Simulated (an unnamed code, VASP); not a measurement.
# TiPd (Ti-Pd-Pd-Ti stack, (111) layers) in two plane-wave programs, part 2 of 3

One calculation is typed for both programs; each brings its own data sets. How far apart do they land? The cell is taken from a series of runs on this material, whose earlier steps may have relaxed, scaled, displaced or heated it; both programs get it as it stands.

VASP 6.6.1 and the unnamed code.

So far: The starting structure; VASP: zone-centre phonons, PBEsol.

### 2. VASP: zone-centre phonons, PBEsol (continued)

Level of this step: PBEsol; plane waves and PAW (Ti_sv, Pd) (VASP).

Parts of OUTCAR (step 2):

```text
ion  position               nearest neighbor table
   1  0.000  0.000  0.150-   3 2.64   3 2.64   3 2.64
   2  0.000  0.000  0.325-   4 2.64   4 2.64   4 2.64
   3  0.333  0.667  0.207-   1 2.64   1 2.64   1 2.64   4 2.84   4 2.84   4 2.84
   4  0.667  0.333  0.269-   2 2.64   2 2.64   2 2.64   3 2.84   3 2.84   3 2.84

  LATTYP: Found a hexagonal cell.
 ALAT       =     2.7925944902
 C/A-ratio  =    13.3479305670

 Subroutine GETGRP returns: Found 12 space group operations
 (whereof  6 operations were pure point group operations)

The static configuration has the point symmetry C_3v.
 The point group associated with its full space group is D_3d.

 Found      7 irreducible k-points:

   k-points           NKPTS =      7   k-points in BZ     NKDIM =      7   number of bands    NBANDS=     28

   dimension x,y,z NGX =    20 NGY =   20 NGZ =  280
   dimension x,y,z NGXF=    40 NGYF=   40 NGZF=  560

   ENCUT  =  500.0 eV  36.75 Ry    6.06 a.u.   5.09  5.09 67.96*2*pi/ulx,y,z

   NELECT =      44.0000    total number of electrons

 k-points in reciprocal lattice and weights: Automatic mesh
   0.00000000  0.00000000  0.00000000       0.028
   0.16666667  0.00000000  0.00000000       0.167
   0.33333333  0.00000000  0.00000000       0.167
   0.50000000  0.00000000  0.00000000       0.083
   0.16666667  0.16666667  0.00000000       0.167
   0.33333333  0.16666667  0.00000000       0.333
   0.33333333  0.33333333  0.00000000       0.056

 dipolmoment           0.000000      0.000000     -0.000001 electrons x Angstroem

 average (electrostatic) potential at core
       1 -81.3940       2 -81.3940       3 -81.4792       4 -81.4792

  Total       -0.7461356     -0.7461356      0.2689072      0.0000000      0.0000000     -0.0000000
  in kB       -4.7485407     -4.7485407      1.7113734      0.0000000      0.0000000     -0.0000000
  external PRESSURE =      -2.5952360 kB  Pullay stress =       0.0000000 kB

  energy-cutoff  :      500.00
  volume of cell :      251.75
      direct lattice vectors                 reciprocal lattice vectors
     2.792594490 -0.000002931  0.000000000     0.358090159  0.206742949  0.000000000
    -1.396294707  2.418459236  0.000000000     0.000000434  0.413486649  0.000000000
     0.000000000  0.000000000 37.275357357     0.000000000  0.000000000  0.026827375

 POSITION                                       TOTAL-FORCE (eV/Angst)
 -----------------------------------------------------------------------------------
      0.00000      0.00000      5.60526         0.000000      0.000000     -0.051051
      0.00000      0.00000     12.13242        -0.000000      0.000000      0.051051
      0.00000      1.61231      7.69970        -0.000000      0.000000      0.014844
      1.39630      0.80615     10.03798         0.000000     -0.000000     -0.014844
 -----------------------------------------------------------------------------------
    total drift:                                0.000000      0.000000     -0.000134

 Eigenvectors and eigenvalues of the dynamical matrix
 ----------------------------------------------------

   1 f  =   15.758150 THz    99.011378 2PiTHz  525.635312 cm-1    65.170443 meV
             X         Y         Z           dx          dy          dz
      0.000000  0.000000  5.605260     0.000000   -0.000000   -0.702865
      0.000000  0.000000 12.132420     0.000000   -0.000000   -0.702865
      0.000002  1.612305  7.699704     0.000000   -0.000000    0.077331
      1.396298  0.806151 10.037976    -0.000000    0.000000    0.077331

   2 f  =    7.322735 THz    46.010101 2PiTHz  244.260146 cm-1    30.284385 meV
             X         Y         Z           dx          dy          dz
      0.000000  0.000000  5.605260     0.000000    0.000000    0.541186
      0.000000  0.000000 12.132420     0.000000    0.000000   -0.541186
      0.000002  1.612305  7.699704     0.000000    0.000000   -0.455102
      1.396298  0.806151 10.037976    -0.000000   -0.000000    0.455102

   3 f  =    3.693476 THz    23.206797 2PiTHz  123.201114 cm-1    15.274984 meV
             X         Y         Z           dx          dy          dz
      0.000000  0.000000  5.605260    -0.000000    0.000000   -0.455102
      0.000000  0.000000 12.132420    -0.000000    0.000000    0.455102
      0.000002  1.612305  7.699704    -0.000000    0.000000   -0.541186
      1.396298  0.806151 10.037976     0.000000   -0.000000    0.541186

   4 f  =    2.821084 THz    17.725392 2PiTHz   94.101222 cm-1    11.667059 meV
             X         Y         Z           dx          dy          dz
      0.000000  0.000000  5.605260    -0.299710    0.437872   -0.000000
      0.000000  0.000000 12.132420     0.299710   -0.437872    0.000000
      0.000002  1.612305  7.699704     0.263989   -0.385684   -0.000000
      1.396298  0.806151 10.037976    -0.263989    0.385684    0.000000

   5 f  =    2.821084 THz    17.725392 2PiTHz   94.101222 cm-1    11.667059 meV
             X         Y         Z           dx          dy          dz
      0.000000  0.000000  5.605260     0.437872    0.299710    0.000000
      0.000000  0.000000 12.132420    -0.437872   -0.299710   -0.000000
      0.000002  1.612305  7.699704    -0.385684   -0.263989    0.000000
      1.396298  0.806151 10.037976     0.385684    0.263989   -0.000000

   6 f  =    2.675054 THz    16.807863 2PiTHz   89.230213 cm-1    11.063131 meV
             X         Y         Z           dx          dy          dz
      0.000000  0.000000  5.605260     0.332967   -0.486450   -0.000000
      0.000000  0.000000 12.132420     0.332967   -0.486450    0.000000
      0.000002  1.612305  7.699704    -0.220576    0.322252   -0.000000
      1.396298  0.806151 10.037976    -0.220576    0.322252    0.000000

   7 f  =    2.675054 THz    16.807863 2PiTHz   89.230213 cm-1    11.063131 meV
             X         Y         Z           dx          dy          dz
      0.000000  0.000000  5.605260     0.486450    0.332967   -0.000000
      0.000000  0.000000 12.132420     0.486450    0.332967    0.000000
      0.000002  1.612305  7.699704    -0.322252   -0.220576   -0.000000
      1.396298  0.806151 10.037976    -0.322252   -0.220576    0.000000

   8 f  =    1.504717 THz     9.454413 2PiTHz   50.191941 cm-1     6.223005 meV
             X         Y         Z           dx          dy          dz
      0.000000  0.000000  5.605260     0.263992   -0.385682   -0.000000
      0.000000  0.000000 12.132420    -0.263992    0.385682    0.000000
      0.000002  1.612305  7.699704     0.299713   -0.437870   -0.000000
      1.396298  0.806151 10.037976    -0.299713    0.437870    0.000000

   9 f  =    1.504717 THz     9.454413 2PiTHz   50.191941 cm-1     6.223005 meV
             X         Y         Z           dx          dy          dz
      0.000000  0.000000  5.605260     0.385682    0.263992   -0.000000
      0.000000  0.000000 12.132420    -0.385682   -0.263992    0.000000
      0.000002  1.612305  7.699704     0.437870    0.299713   -0.000000
      1.396298  0.806151 10.037976    -0.437870   -0.299713    0.000000

  10 f/i=    0.015375 THz     0.096603 2PiTHz    0.512850 cm-1     0.063585 meV
             X         Y         Z           dx          dy          dz
      0.000000  0.000000  5.605260     0.329577    0.209472    0.000000
      0.000000  0.000000 12.132420     0.329577    0.209472   -0.000000
      0.000002  1.612305  7.699704     0.497508    0.316205   -0.000000
      1.396298  0.806151 10.037976     0.497508    0.316205   -0.000000

  11 f/i=    0.015375 THz     0.096603 2PiTHz    0.512850 cm-1     0.063585 meV
             X         Y         Z           dx          dy          dz
      0.000000  0.000000  5.605260    -0.209472    0.329577   -0.000000
      0.000000  0.000000 12.132420    -0.209472    0.329577    0.000000
      0.000002  1.612305  7.699704    -0.316205    0.497508   -0.000000
      1.396298  0.806151 10.037976    -0.316205    0.497508    0.000000

  12 f/i=    8.228854 THz    51.703417 2PiTHz  274.485036 cm-1    34.031792 meV
             X         Y         Z           dx          dy          dz
      0.000000  0.000000  5.605260     0.000000   -0.000000    0.077331
      0.000000  0.000000 12.132420     0.000000   -0.000000    0.077331
      0.000002  1.612305  7.699704     0.000000   -0.000000    0.702865
      1.396298  0.806151 10.037976     0.000000   -0.000000    0.702865

 ELASTIC MODULI CONTR FROM IONIC RELAXATION (kBar)
 Direction    XX          YY          ZZ          XY          YZ          ZX
 --------------------------------------------------------------------------------
 XX         -64.3283    -20.6171    -39.0112      0.0000     40.2440      0.0002
 YY         -20.6171    -64.3283    -39.0112      0.0000    -40.2440     -0.0002
 ZZ         -39.0112    -39.0112   -305.4726      0.0000      0.0000      0.0000
 XY           0.0000      0.0000      0.0000    -21.8556     -0.0001     49.9348
 YZ          40.2440    -40.2440      0.0000     -0.0001   -106.5321      0.0000
 ZX           0.0002     -0.0002      0.0000     49.9348      0.0000   -159.0180
 --------------------------------------------------------------------------------

 vacuum level on the upper side and lower side of the slab         3.498         3.498
```

Energies printed during the response cycles are not total energies of the cell. The PAW data sets were made with PBE, which is usual practice but a small mismatch for other functionals.

### A fault in the set-up: the dipole correction in a response run

The input of VASP's phonon run of TiPd at PBEsol combines linear response (IBRION = 8) with the dipole correction (LDIPOL). VASP doesn't warn of that, but in this version the combination can spoil the modes that move atoms along the normal. The modes show it: a free slab can be moved in any direction at no cost, so three of them must be zero, yet only two lie within 10 cm⁻¹ of zero.

The rerun leaves the dipole correction out. Changes to INCAR:

```diff
-LDIPOL = .TRUE.
-IDIPOL = 3
-DIPOL = 0.5 0.5 0.238
-LVHAR = .TRUE.
```

The runs of the test:

| run | LDIPOL |
| --- | --- |
| first run | on |
| rerun | off |
| finite displacements | on |

The modes in cm⁻¹, with imaginary ones negative and each column sorted, so that a row need not be the same vibration throughout:

| no. | first run | rerun | finite displacements |
| --- | --- | --- | --- |
| 1 | -274.5 | -0.4 | -0.4 |
| 2 | -0.5 | -0.4 | -0.4 |
| 3 | -0.5 | 0.0 | 0.0 |
| 4 | 50.2 | 49.9 | 50.0 |
| 5 | 50.2 | 49.9 | 50.0 |
| 6 | 89.2 | 89.0 | 89.1 |
| 7 | 89.2 | 89.0 | 89.1 |
| 8 | 94.1 | 93.9 | 94.0 |
| 9 | 94.1 | 93.9 | 94.0 |
| 10 | 123.2 | 121.0 | 121.0 |
| 11 | 244.3 | 233.0 | 232.9 |
| 12 | 525.6 | 244.0 | 243.9 |

Finite displacements (IBRION = 6) are an independent check, and do work with the dipole correction. Row by row, the rerun and that check differ by at most 0.2 cm⁻¹. The first run was on 2 MPI ranks of Intel Xeon Platinum 8488C (Sapphire Rapids), shared host. The new runs used another build of VASP 6.6.1, on 4 MPI ranks of AMD EPYC (Zen 5) in a virtual machine, shared host.

Row by row, the first run and the rerun differ most at no. 1 (-274.5 against -0.4 cm⁻¹), no. 11 (244.3 against 233.0 cm⁻¹) and no. 12 (525.6 against 244.0 cm⁻¹). The new values replace the first ones. Whatever else rests on the first run is still printed as it gave it, and may be off too.

[end of part 2 of 3]

[Lines on the potential files, build, host, timing and source positions are cut from VASP's logs without a mark.]

[Logs are printed without paths, hosts, clocks, repeated set-up lines and the standing remarks that a program may print on its own settings, such as how far it seeks lower states.]

[Hosts, paths, dates, database ids (printed as entryN), source tags and the programs' standing remarks are cut or masked in the printed files.]

[VASP runs that did not converge can be left out without a line of their own.]
